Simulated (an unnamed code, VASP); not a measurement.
# TaAgO3 in two plane-wave programs, part 2 of 2

One calculation is typed for both programs; each brings its own data sets. How far apart do they land? The cell is taken from a series of runs on this material, whose earlier steps may have relaxed, scaled, displaced or heated it; both programs get it as it stands.

VASP 6.6.1 and the unnamed code.

So far: The starting structure; VASP: G0W0 gap, LDA.

In doubt: one-shot GW on d or f shells is unsure, so the values of those runs are not to be relied on.

### Step 3. The unnamed code: G0W0 gap, LDA

Level of this step: the unnamed code beside VASP: G0W0 on Kohn-Sham DFT, plane waves, LDA (unnamed code).

The unnamed code runs on its PAW soft_1 files.

The same cell, functional (in two slightly different forms) and mesh now go to the unnamed code, which takes its cutoff from its data sets.

input.yaml reads:

```yaml
crystal:
  lattice:
    - [2.76405, 1.5958250116, 4.5719666667]
    - [-2.76405, 1.5958250116, 4.5719666667]
    - [0.0, -3.1916500231, 4.5719666667]
  atoms:
    - { symbol: Ta, position: [-0.0026386703, -0.0026386703, -0.0026386703] }
    - { symbol: Ta, position: [0.4973613297, 0.4973613297, 0.4973613297] }
    - { symbol: Ag, position: [0.2490011846, 0.2490011846, 0.2490011846] }
    - { symbol: Ag, position: [0.7490011846, 0.7490011846, 0.7490011846] }
    - { symbol: O, position: [0.8177770222, 0.6856263343, 0.2524341291] }
    - { symbol: O, position: [0.2524341291, 0.8177770222, 0.6856263343] }
    - { symbol: O, position: [0.6856263343, 0.2524341291, 0.8177770222] }
    - { symbol: O, position: [0.7524341291, 0.1856263343, 0.3177770222] }
    - { symbol: O, position: [0.1856263343, 0.3177770222, 0.7524341291] }
    - { symbol: O, position: [0.3177770222, 0.7524341291, 0.1856263343] }
kpoints:
  mp_grid: { grid: [2, 2, 2] }
hamiltonian:
  xc: lda
  pseudopotentials: { kind: paw, paw: { folder: soft_1 }, xc_functional: pbe }
scf:
  occupations: { method: fixed }
gw:
  n_empty_bands: 258
  ecut_chi: 96
  qp_bands: [v3, c3]
  qp_kpoints: band_edges
  screening: { model: contour_deformation }
```

On the command line:

```console
$ dft run input.yaml --threads 24 --pin off --max-ram 110592MiB --backend cuda --events-out ev --progress --plain --runs-dir out --devices 1 --max-vram 157GiB
```

Numbers of over 12 decimals in the logs are rounded to 6 here.

Output:

```text
GPUs: using 1 of 1 available (devices: 1).
Engine: dft, aarch64-unknown-linux-gnu
Pseudopotentials: kind: paw
Pseudopotential: Ta, paw, valence charge 13, recommended cutoff 420 eV (normal), soft_1/Ta.paw
Pseudopotential: Ag, paw, valence charge 19, recommended cutoff 420 eV (normal), soft_1/Ag.paw
Pseudopotential: O, paw, valence charge 6, recommended cutoff 420 eV (normal), soft_1/O.paw
Functional definition: SPW92
  exchange = slater_x
  correlation = pw_c
[...]
Crystal: 10 atoms, lattice volume = 121.000 Å³
Basis set: ecut = 420 eV, 2361 PW (Γ)
Bands: 60, of which v1, the nominal top of the filled ones, is band 50 counted from 1 (49 counted from 0)
Symmetry: 6 space group operations
Space group: R3c (ITA 161), of the structure as read, at distance tolerance 4.9e-5 Å
k-points: 4 of 8
Non-local potential: Ta, projectors of the file, l = 0: 3, l = 1: 2, l = 2: 2, l = 3: 1
Non-local potential: Ag, projectors of the file, l = 0: 3, l = 1: 2, l = 2: 2, l = 3: 1
Non-local potential: O, projectors of the file, l = 0: 2, l = 1: 2, l = 2: 1
PAW form: soft (Blöchl's): semilocal exchange-correlation on the pseudo side does not see the compensation charge
PAW frozen core: Ta, regenerated for the run's functional, and the local potential with it (the file was generated under x = pbe(κ = 0.804, μ = 0.219515), c = pbe(β = 0.066725))
PAW frozen core: Ag, regenerated for the run's functional, and the local potential with it (the file was generated under x = pbe(κ = 0.804, μ = 0.219515), c = pbe(β = 0.066725))
PAW frozen core: O, regenerated for the run's functional, and the local potential with it (the file was generated under x = pbe(κ = 0.804, μ = 0.219515), c = pbe(β = 0.066725))
PAW one-centre angular grid: Ta, 590 points (default); XC on 64 Gauss nodes
PAW one-centre angular grid: Ag, 590 points (default); XC on 64 Gauss nodes
PAW one-centre angular grid: O, 110 points (default); XC on 64 Gauss nodes
Initial density: superposition of atomic densities (chi_scale 0.1, normalization cell, long waves kept (reshape's long-wave potential 0.00 eV rms))
Initial wavefunctions: pseudopotential atomic-orbital guess
[...]
Functional: x = slater, c = lda
SCF iter   1: F=—  HF=-37620.237559 eV  |F-HF|=—  |Δ(HF+E_count)|=         —  Δρ=6.38e-2  dr2=3.98e0  ethr=3.10e-3  ⟨swp⟩=4.0  Hψ=709  notcnv=0  defer=12
preconditioner: auto → Resta (q_TF=auto, 2.643 Å⁻¹)  ε∞=7.9  [insulator: Δε(μ)=2.382 eV  Ē_g=10.591 eV  n_scr=32 (ndim 8)  ℏωp=27.8 eV  f_vac=0.000  ε∞_Penn≈7.9]
SCF iter   2: F=—  HF=-37619.357245 eV  |F-HF|=—  |Δ(HF+E_count)|=   8.80e-1  Δρ=2.82e-2  dr2=5.38e-1  ethr=3.10e-3  ⟨swp⟩=2.0  Hψ=359  notcnv=0  defer=28
SCF iter   3: F=—  HF=-37619.320066 eV  |F-HF|=—  |Δ(HF+E_count)|=   3.72e-2  Δρ=1.01e-2  dr2=6.76e-2  ethr=5.38e-4  ⟨swp⟩=2.0  Hψ=303  notcnv=0  defer=31
SCF iter   4: F=—  HF=-37619.319129 eV  |F-HF|=—  |Δ(HF+E_count)|=   9.37e-4  Δρ=1.74e-3  dr2=2.21e-3  ethr=6.76e-5  ⟨swp⟩=2.5  Hψ=413  notcnv=0  defer=31
SCF iter   5: F=—  HF=-37619.319286 eV  |F-HF|=—  |Δ(HF+E_count)|=   1.57e-4  Δρ=9.79e-4  dr2=9.41e-4  ethr=2.21e-6  ⟨swp⟩=2.0  Hψ=370  notcnv=0  defer=31
SCF iter   6: F=—  HF=-37619.319122 eV  |F-HF|=—  |Δ(HF+E_count)|=   1.63e-4  Δρ=1.60e-4  dr2=2.85e-5  ethr=9.41e-7  ⟨swp⟩=2.0  Hψ=356  notcnv=0  defer=19
SCF iter   7: F=—  HF=-37619.319126 eV  |F-HF|=—  |Δ(HF+E_count)|=   3.77e-6  Δρ=2.93e-5  dr2=8.08e-7  ethr=2.85e-8  ⟨swp⟩=2.2  Hψ=303  notcnv=0  defer=15
SCF iter   8: F=-37619.319126 eV  HF=-37619.319126 eV  |F-HF|=7.28e-12  |Δ(HF+E_count)|=   7.33e-8  Δρ=4.51e-6  dr2=2.02e-8  ethr=1.00e-10  ⟨swp⟩=9.5  Hψ=704  notcnv=0
SCF 1 converged in 8 iterations: F = -37619.319126 eV  dr2 = 2.02e-8
  greatest PAW one-centre occupation: 1.000 electrons in one spin orbital (limit 2), on the Ag atom at site 3 (counted from 0), in its partial waves of l = 0
[...]
NSCF: frozen V_eff on 4 k-points
the band table was solved once the SCF had ended and its energy, with any forces and stress, was formed, with the checks that follow a solve (861 applications of the Hamiltonian). They found nothing against the state; the energy, forces and stress were not computed again (output.eigenvalues in the input reference)
[...]
NSCF: frozen V_eff on 4 k-points
G₀W₀ screening: q 1/4
[... further progress lines ...]
[...]
NSCF: frozen V_eff on 1 k-points
[...]
NSCF: frozen V_eff on 1 k-points
[...]
NSCF: frozen V_eff on 1 k-points
SCF converged after 8 iterations
Free energy (F): -37619.319126 eV
Harris-Foulkes:  -37619.319126 eV  (|F-HF|=7.28e-12)
Internal energy: -37619.319126 eV  (E = F + TS)
E sigma→0 (E₀):  -37619.319126 eV
Fermi energy:    11.153862 eV
--- Per-component energies (eV) ---
  E_band       = -905.137504
  E_kinetic    = 2711.999904
  E_local      = -7900.068922  (includes V_loc(G=0)·N_el)
  E_nonlocal   = 401.830714
  E_hartree    = 3387.360440
  E_xc         = -1365.304341
  E_vxc        = -1400.168943  (∫ρ·V_xc dr)
  E_paw        = -24679.057915  (= ΣΔE_a)
  E_vpaw       = -1493.459906  (= ΣTr[D̂ρ^β])
  E_aug_tail   = 0.005771  (compensation charges beyond the density's cutoff)
  E_ewald      = -10178.633917
  E_core_change = 2.549139  (= ΣΔE_core)
  E_smearing   = -0.000000  (= −TS)
  E_closure    = -0.000000  (closes the sum)
  Σ components = -37619.319126   (vs F -37619.319126, Δ=0.00e0)
--- Band table (eV) ---
  k-point 0: bands = [... 46 lower, 10.4864, 10.5694, 11.0921, 11.0921, 13.1547, 13.2167, 13.2167, 13.5028, ... 6 higher]
  k-point 1: bands = [... 46 lower, 10.8913, 10.8913, 11.1539, 11.1539, 14.5175, 14.5175, 15.0194, 15.0194, ... 6 higher]
  k-point 2: bands = [... 46 lower, 10.9626, 10.9748, 11.1109, 11.1267, 13.0080, 14.8370, 15.2281, 15.3480, ... 6 higher]
  k-point 3: bands = [... 46 lower, 10.9414, 10.9414, 10.9414, 10.9414, 14.4598, 14.4598, 15.2605, 15.2605, ... 6 higher]
--- G₀W₀: contour deformation, 7 samples at zero and on the imaginary axis and 1 off it, 8 q-points, 258 empty bands' worth ---
  eigenvalues of the whole cell's RPA ε∞ on this k-mesh (on a slab, of 1 + 4πα/V) = 9.1430, 9.1724, 9.1724; static W/v taken at q = 0 is 0.109139
  bands read: the sum over 308 bands ends inside a degenerate multiplet in 1 slot, whose members it reads at an even weight; the widest, k=0: bands 308 to 309 (counted from 1) at 1/2 each
  gw.qp_kpoints: band_edges: 4 of 4 stored k-points solved, in 1 pass; an edge of the gap read off the rows below is read off those points alone
    ik  band        ε_KS         Σx   Σc(E_QP)       V_xc       Z   E_QP_lin       E_QP  E_QP is
     0    48     10.5694   -28.8507     4.8186   -23.7276  0.7240    10.2620    10.2649  root
     0    49     11.0921   -29.5388     5.0778   -24.3016  0.7236    10.9321    10.9327  root
     0    50     11.0921   -29.5388     5.0778   -24.3016  0.7236    10.9321    10.9327  root
     0    51     13.1547   -13.5159    -4.6263   -19.1013  0.7778    14.1359    14.1137  root
     0    52     13.2167   -14.2793    -4.7699   -20.0770  0.7740    14.2717    14.2445  root
     0    53     13.2167   -14.2793    -4.7699   -20.0770  0.7740    14.2717    14.2445  root
     1    48     10.8913   -31.6597     5.2041   -26.1065  0.7248    10.5388    10.5423  root
     1    49     11.1539   -31.9971     5.1751   -26.4849  0.7278    10.8137    10.8168  root
     1    50     11.1539   -31.9971     5.1751   -26.4849  0.7278    10.8137    10.8168  root
     1    51     14.5175   -12.3059    -5.3053   -18.6529  0.7643    15.5850    15.5593  root
     1    52     14.5175   -12.3059    -5.3053   -18.6529  0.7643    15.5850    15.5593  root
     1    53     15.0194   -14.4735    -5.1232   -20.7173  0.7555    16.1867    16.1400  root
     2    48     10.9748   -31.7024     5.1603   -26.2113  0.7250    10.6409    10.6441  root
     2    49     11.1109   -32.4501     5.2191   -26.8597  0.7272    10.7357    10.7397  root
     2    50     11.1267   -32.2343     5.1977   -26.6782  0.7278    10.7647    10.7683  root
     2    51     13.0080   -12.9320    -4.9925   -18.9899  0.7771    14.1030    14.0736  root
     2    52     14.8370   -14.7820    -4.8705   -20.7903  0.7501    16.0048    15.9748  root
     2    53     15.2281   -15.2102    -4.9216   -21.2907  0.7464    16.4343    16.3870  root
     3    48     10.9414   -31.6202     5.2400   -26.0523  0.7249    10.6105    10.6135  root
     3    49     10.9414   -31.6202     5.2400   -26.0523  0.7249    10.6105    10.6135  root
     3    50     10.9414   -31.6202     5.2400   -26.0523  0.7249    10.6105    10.6135  root
     3    51     14.4598   -11.8251    -5.2826   -18.1154  0.7673    15.4920    15.4675  root
     3    52     14.4598   -11.8251    -5.2826   -18.1154  0.7673    15.4920    15.4675  root
     3    53     15.2605   -14.9883    -5.1841   -21.3099  0.7439    16.4459    16.3981  root
```

Run time: 2.4 s. Hardware: 1 × NVIDIA GB200 with 24 threads of Arm Neoverse V2, shared host; peak memory 1.4 GiB.

The column dr2 measures how far the density is from self-consistency, as an energy; F and HF (Harris–Foulkes) agree once it is small.

### Step 4. Differences

Known differences besides the potentials themselves: the two LDA forms differ slightly; fixed occupations in the unnamed code, narrow Gaussian smearing in VASP; the cutoff is 420 eV in the unnamed code and 440 eV in VASP; VASP's log shows a relativistic correction to its local exchange, the unnamed code's none; the unnamed code integrates over frequency by contour deformation, VASP on a grid of NOMEGA points; the unnamed code's G0W0 levels solve the quasiparticle equation, VASP's are linearised. Total energies have different zeros and are not compared.

The two programs side by side:

```csv
quantity,unnamed code,VASP,difference
G0W0 gap on the mesh (eV),3.14,3.43,-0.28
Kohn-Sham gap under it (eV),1.85,1.84,+0.02
```

VASP's log warns that its frequency grid doesn't suit quasiparticle energies on this mesh.

### Step 5. What came out

```
difference in G0W0 gap on the mesh (G0W0 gap, LDA) : -0.28 eV
```

**Reading.** The difference in G0W0 gap on the mesh is -0.28 eV (G0W0 gap, LDA). What causes the difference of the G0W0 gap, LDA pair stays open here. How closely two codes agree says nothing of how well the functional describes the real material.

### Going back to the frequency grid

The main run discussed here is from an earlier part, so its input isn't shown above.

Before these numbers are used, one warning in the log of VASP's G0W0 run needs an answer:

```text
 -----------------------------------------------------------------------------
|                                                                             |
|           W    W    AA    RRRRR   N    N  II  N    N   GGGG   !!!           |
|           W    W   A  A   R    R  NN   N  II  NN   N  G    G  !!!           |
|           W    W  A    A  R    R  N N  N  II  N N  N  G       !!!           |
|           W WW W  AAAAAA  RRRRR   N  N N  II  N  N N  G  GGG   !            |
|           WW  WW  A    A  R   R   N   NN  II  N   NN  G    G                |
|           W    W  A    A  R    R  N    N  II  N    N   GGGG   !!!           |
|                                                                             |
|     Automatic setting of frequency mesh for GW failed. Frequency mesh       |
|     properly not suitable for determining QP energies. Consider             |
|     increasing number of kpoints.                                           |
|                                                                             |
 -----------------------------------------------------------------------------
```

NOMEGA = 64 has to cover frequencies up to 393 eV, and near 10 eV its points are 0.89 eV apart. Its first step, 0.98 eV, is too large beside a starting gap of 1.84 eV. The warning suggests more k points, but the grid itself can be refined on the same mesh. Unless CSHIFT is set, fewer frequencies also mean a wider broadening of the response, and a wide broadening shifts the quasiparticle levels.

The rerun takes more frequencies, sets the end of the grid's dense part (OMEGAMAX), and fixes CSHIFT so that grid and broadening can be tested one at a time. After a fresh ground state and empty bands, the GW step runs with these changes:

```diff
-NOMEGA = 64
+NOMEGA = 384
+MAXMEM = 1400
+OMEGAMAX = 30
+CSHIFT = 0.2
```

MAXMEM only caps each rank's memory. Started by `mpirun -np 14 vasp_std`, it gives these band edges in OUTCAR:

```text
 k-point   1 :       0.0000    0.0000    0.0000
  band No.  KS-energies  QP-energies   sigma(KS)   V_xc(KS)     V^pw_x(r,r')   Z            occupation Imag(sigma)
    ...
     50       4.8093       4.6380     -22.0370     -21.7999     -27.0666       0.7224       2.0000       0.0622
    ...
 k-point   3 :       0.5000    0.5000    0.0000
  band No.  KS-energies  QP-energies   sigma(KS)   V_xc(KS)     V^pw_x(r,r')   Z            occupation Imag(sigma)
    ...
     51       6.7070       7.7595     -13.7571     -15.1188      -9.1196       0.7729       0.0000      -0.0464
```

All runs of the test:

| run | NOMEGA | OMEGAMAX (eV) | CSHIFT (eV) | spacing near 10 eV (eV) | grid warning | gap (eV) |
| --- | --- | --- | --- | --- | --- | --- |
| first run | 64 | default | default | 0.89 | yes | 3.425 |
| the same again | 64 | default | default | 0.89 | yes | 3.425 |
| test | 192 | 30 | 0.4 | 0.31 | no | 3.143 |
| test | 192 | 30 | 0.2 | 0.31 | no | 3.119 |
| rerun | 384 | 30 | 0.2 | 0.15 | no | 3.122 |

Doubling the grid from 192 to 384 points moves the gap by 2 meV, and the warning is gone. Halving the broadening from 0.4 to 0.2 eV moves it by 24 meV. The rerun is thus converged in the frequency integration to about 0.02 eV. Differences are taken before rounding. The first run was on 1 × NVIDIA H100 80GB HBM3 (shared with other runs) with 1 MPI rank × 3 threads of AMD EPYC 7R13 (Zen 3), shared host. The new runs used another build of VASP 6.6.1, on 14 MPI ranks of AMD EPYC (Zen 4) in a virtual machine, shared host.

The quasiparticle gap on this mesh is 3.12 eV, not 3.43 eV: the first grid put it 0.30 eV (10 %) too high. The GW correction to the starting gap is +1.28 eV in place of +1.59 eV. Anything else that rests on VASP's first quasiparticle levels still carries the first grid's error. The reruns keep the bands, response cutoff and k mesh of the first, so they say nothing about convergence in those.

Beside the unnamed code, whose run is unchanged:

| quantity (eV) | unnamed code | VASP, first | VASP, rerun | difference, first | difference, rerun |
| --- | --- | --- | --- | --- | --- |
| G0W0 gap | 3.14 | 3.43 | 3.12 | -0.28 | +0.02 |

The two programs' G0W0 gaps were 0.28 eV apart, and now are 0.02 eV apart. Most of the first difference came from VASP's frequency grid.

[Lines on the potential files, build, host, timing and source positions are cut from VASP's logs without a mark.]

[Logs are printed without paths, hosts, clocks, repeated set-up lines and the standing remarks that a program may print on its own settings, such as how far it seeks lower states.]

[Hosts, paths, dates, database ids (printed as entryN), source tags and the programs' standing remarks are cut or masked in the printed files.]

[VASP runs that did not converge can be left out without a line of their own.]
